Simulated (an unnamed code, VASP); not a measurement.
# Cross-check of Ba4Sr3Li4Zr2Si34O81 (glassy 76SiO2-9BaO-7SrO-4Li2O-4ZrO2 (mol %)) between VASP and the unnamed code, part 2 of 2

Wanted: the spread between two codes on one cell, functional and k mesh. Of the first pair: The structure shown is the start of the unnamed-code relaxation below; VASP solves that cell, so the two are compared at the walk's first step.

VASP 6.6.1 and the unnamed code.

So far. Step 4 (Comparison): The forces differ by 31 meV/Å r.m.s., which is 3.2 % of the r.m.s. force of 0.948 eV/Å (both taken over all components).

### 6. VASP: single point, PBE, relaxed cell, pair 2

Level of this step: PBE; plane waves and PAW (Si, Ba_sv, Sr_sv, Li_sv, Zr_sv, O) (VASP).

The same cell, functional and mesh now go to VASP, with its own data sets.

File INCAR:

```
SYSTEM = Ba4Sr3Li4Zr2Si34O81
PREC = Accurate
ENCUT = 750
EDIFF = 1E-06
NELM = 120
ISMEAR = 0
SIGMA = 0.01
LREAL = Auto
ALGO = Normal
GGA = PE
NBANDS = 464
LASPH = .TRUE.
LORBIT = 11
LWAVE = .FALSE.
LCHARG = .FALSE.
ISIF = 2
GGA_COMPAT = .FALSE.
EFERMI = MIDGAP
NCORE = 4
```

File POSCAR:

```
Ba4Sr3Li4Zr2Si34O81
1.0
   12.3381840000      0.2252660000      0.3940580000
    0.2252660000     12.2890180000     -0.0761260000
    0.3940580000     -0.0761260000     12.2307970000
Si Ba Sr Li Zr O
34 4 3 4 2 81
Direct
    0.9793100000      0.1199500000      0.4821500000
    0.7384900000      0.7701700000      0.8151900000
    0.0575600000      0.8987700000      0.1565300000
    0.4508700000      0.5249200000      0.7901000000
    0.9446800000      0.9095700000      0.7737600000
    0.5039700000      0.4839000000      0.5562500000
    0.2370700000      0.3359100000      0.1868300000
    0.9601900000      0.1587000000      0.7312400000
    0.8078800000      0.8414400000      0.1867500000
    0.1469200000      0.8434700000      0.9134400000
    0.1311500000      0.7752700000      0.3748100000
    0.8648600000      0.3121700000      0.3725600000
    0.4304200000      0.2644100000      0.3289700000
    0.1729400000      0.4017900000      0.9653900000
    0.2097100000      0.6076300000      0.8286200000
    0.7634900000      0.3047700000      0.8028000000
    0.4110400000      0.0082800000      0.2748500000
    0.9354500000      0.4406900000      0.0497800000
    0.8545000000      0.5931800000      0.2546900000
    0.2103500000      0.0910500000      0.1536600000
    0.7071100000      0.8647000000      0.4279200000
    0.6151400000      0.1899300000      0.9953400000
    0.3276300000      0.0209200000      0.9231800000
    0.0291500000      0.5304100000      0.6763100000
    0.2882900000      0.3680500000      0.5209800000
    0.7884200000      0.2564100000      0.1388400000
    0.5990700000      0.0685300000      0.5699400000
    0.9342200000      0.8796100000      0.5144400000
    0.1484100000      0.3095800000      0.7309400000
    0.6869300000      0.2951100000      0.5544700000
[... 92 atom lines left out ...]
    0.3598800000      0.3173000000      0.2291700000
    0.8538000000      0.3399600000      0.0582100000
    0.7323700000      0.8846400000      0.0931100000
    0.1785600000      0.2174200000      0.1906500000
    0.6273400000      0.0277200000      0.6882000000
    0.1858000000      0.5311800000      0.9393500000
```

File KPOINTS:

```
Automatic mesh
0
Gamma
1 1 1
0 0 0
```

Potentials, in the order of the species: Si, Ba_sv, Sr_sv, Li_sv, Zr_sv and O (PBE family, release 64).

Launch:

```sh
$ mpirun -np 16 vasp_gam
```

Numbers of over 12 decimals in the logs are rounded to 6 here.

What it wrote:

```text
[... set-up lines as in an earlier step ...]
 entering main loop
       N       E                     dE             d eps       ncg     rms          rms(c)
DAV:   1     0.859704646317E+04    0.85970E+04   -0.51639E+05   928   0.207E+03
DAV:   2    -0.288622529240E+03   -0.88857E+04   -0.85558E+04  1144   0.444E+02
DAV:   3    -0.109012362433E+04   -0.80150E+03   -0.79607E+03  1104   0.140E+02
DAV:   4    -0.112053921687E+04   -0.30416E+02   -0.30298E+02  1256   0.250E+01
[...]
DAV:  18    -0.980826887245E+03    0.50613E-05   -0.24823E-05  1096   0.856E-03    0.211E-02
DAV:  19    -0.980826886594E+03    0.65117E-06   -0.17321E-05  1080   0.759E-03    0.938E-03
DAV:  20    -0.980826886402E+03    0.19172E-06   -0.36254E-06   960   0.463E-03
   1 F= -.98082689E+03 E0= -.98082689E+03  d E =0.000000E+00
```

From OUTCAR (step 6):

```text
  Total        1.6789137      1.7219412      1.1260892     -0.4526993      0.0790855      0.4422416
  in kB        1.4525408      1.4897668      0.9742553     -0.3916605      0.0684222      0.3826128
  external PRESSURE =       1.3055210 kB  Pullay stress =       0.0000000 kB

 POSITION                                       TOTAL-FORCE (eV/Angst)
 -----------------------------------------------------------------------------------
     12.29992      1.65797      6.27385        -0.090648     -0.003470     -0.051579
      9.60635      9.56893     10.20280         0.028512      0.022844      0.079269
      0.97433     11.04605      1.86875        -0.023184     -0.016431     -0.002534
      5.99251      6.49217      9.80126        -0.037038      0.064290     -0.081052
[...]
4.43790      7.06009      9.47866         0.061378     -0.016733      0.001043
      9.56464     11.15712      3.93648        -0.005709     -0.012224      0.002339
      4.98292      5.68288      6.74074         0.023719     -0.014487      0.004423
      7.38813      4.61547      7.02791        -0.000282      0.021916     -0.014355
      1.11912     10.50184     10.15295         0.006835      0.030872      0.002165
     10.41048     10.36048      6.33629         0.014262      0.041523     -0.015381
      1.49059     10.24391      0.50685        -0.008051      0.032645     -0.003199
     11.67354      2.06868      7.77721         0.007218     -0.002816     -0.030729
      6.14151      1.51832      7.20382         0.071530      0.033641     -0.021980
[...]
-----------------------------------------------------------------------------------
    total drift:                                0.002636     -0.007467      0.026732

  FREE ENERGIE OF THE ION-ELECTRON SYSTEM (eV)
  ---------------------------------------------------
  free  energy   TOTEN  =      -980.8268864022 eV

  energy  without entropy=     -980.8268864022  energy(sigma->0) =     -980.82688640

[... 1 part as in an earlier step ...]

[... 2 further parts left out ...]
[key lines of the parts left out:]
E-fermi :   3.8569
```

The run ends at a pressure of 0.13 GPa, with forces up to 0.22 eV/Å.

### 7. Side by side

What differs besides the data sets and the points named for the pairs above, as far as they apply: the cutoff is 420 eV in the unnamed code and 750 eV in VASP (PREC = Accurate, projectors in real space). Total energies have different zeros and are not compared.

The two programs side by side:

```
              quantity  unnamed  VASP  difference
        pressure (GPa)   -0.02   0.13       -0.15
gap on the k mesh (eV)   3.699  3.683      +0.017
```

Forces on 7 of the 128 atoms, those with the largest forces and the largest differences (eV/Å; atoms numbered as in POSCAR):

```
atom        unnamed x, y, z           VASP x, y, z
 Si4  -0.006, 0.009, -0.010  -0.037, 0.064, -0.081
Si19  0.017, -0.002, -0.009   0.054, 0.033, -0.093
Si27   0.009, 0.006, -0.015   0.050, 0.014, -0.121
Ba35  0.002, -0.003, -0.007   0.162, -0.147, 0.024
 O68   0.000, -0.005, 0.001  -0.069, 0.046, -0.072
 O93    0.001, 0.000, 0.003   -0.098, 0.139, 0.109
 O99   -0.005, 0.010, 0.005    0.034, 0.010, 0.109
```

The forces differ by 33 meV/Å r.m.s., where the r.m.s. force is 0.008 eV/Å in the unnamed code and 0.034 eV/Å in VASP: the atoms lie near their places of rest in the unnamed code, so a percentage would say little (all taken over all components). A gap on the mesh is an upper bound, since the band edges may lie between its points.

### 8. Outcome

```json
{"r.m.s. force difference (single point, PBE, start cell, pair 1)": "3.2 % of the r.m.s. force", "r.m.s. force difference (single point, PBE, relaxed cell, pair 2)": "33 meV/Å"}
```

In words: The r.m.s. force difference is 33 meV/Å (single point, PBE, relaxed cell, pair 2), beyond the 12 meV/Å picked in this series as the mark of a large difference. What causes the difference of the single point, PBE, start cell, pair 1 pair stays open here. What causes the difference of the single point, PBE, relaxed cell, pair 2 pair stays open here. How closely two codes agree says nothing of how well the functional describes the real material.

### A check: projectors in real space

The input of VASP's single point in step 6 has LREAL = Auto at a cutoff of 750 eV. Projectors in real space are an approximation, made from tables in the data sets that end at a certain wave vector. This cutoff goes past that end. A repeat of the run shows the one line in which VASP says so:

```text
WARNING: PSMAXN for non-local potential too small
```

The rerun applies the projectors in reciprocal space. Changes to INCAR:

```diff
-LREAL = Auto
+LREAL = .FALSE.
```

Started by `mpirun -np 16 vasp_gam`, it ends with:

```text
DAV:  18    -0.980822307256E+03    0.50642E-05   -0.24826E-05  1096   0.857E-03    0.211E-02
DAV:  19    -0.980822306604E+03    0.65175E-06   -0.17316E-05  1080   0.758E-03    0.939E-03
DAV:  20    -0.980822306412E+03    0.19243E-06   -0.36263E-06   960   0.463E-03
   1 F= -.98082231E+03 E0= -.98082231E+03  d E =0.000000E+00
```

The runs side by side:

| run | LREAL | energy (eV) | gap (eV) | pressure (GPa) | largest force (eV/Å) |
| --- | --- | --- | --- | --- | --- |
| first run | Auto | -980.8269 | 3.683 | 0.13 | 0.220 |
| rerun | off | -980.8223 | 3.683 | 0.13 | 0.220 |

The rerun's log has the line on PSMAXN too, since the cutoff is the same. The first run was on 16 MPI ranks of Intel Xeon 6975P-C (Granite Rapids), shared host. The rerun used another build of VASP 6.6.1, on 16 MPI ranks of AMD EPYC (Zen 4) in a virtual machine, shared host.

The energy goes from -980.8269 to -980.8223 eV. Single force components change by up to 0.015 eV/Å. The other numbers above are still those of the first settings.

Beside the unnamed code, whose run is unchanged (differences are the unnamed code less VASP):

| quantity | unnamed code | VASP, first | VASP, rerun | difference, first | difference, rerun |
| --- | --- | --- | --- | --- | --- |
| gap (eV) | 3.699 | 3.683 | 3.683 | +0.017 | +0.017 |

The r.m.s. difference from the unnamed code's forces goes from 33 to 32 meV/Å.

[Lines on the potential files, build, host, timing and source positions are cut from VASP's logs without a mark.]

[Logs are printed without paths, hosts, clocks, repeated set-up lines and the standing remarks that a program may print on its own settings, such as how far it seeks lower states.]

[Hosts, paths, dates, database ids (printed as entryN), source tags and the programs' standing remarks are cut or masked in the printed files.]
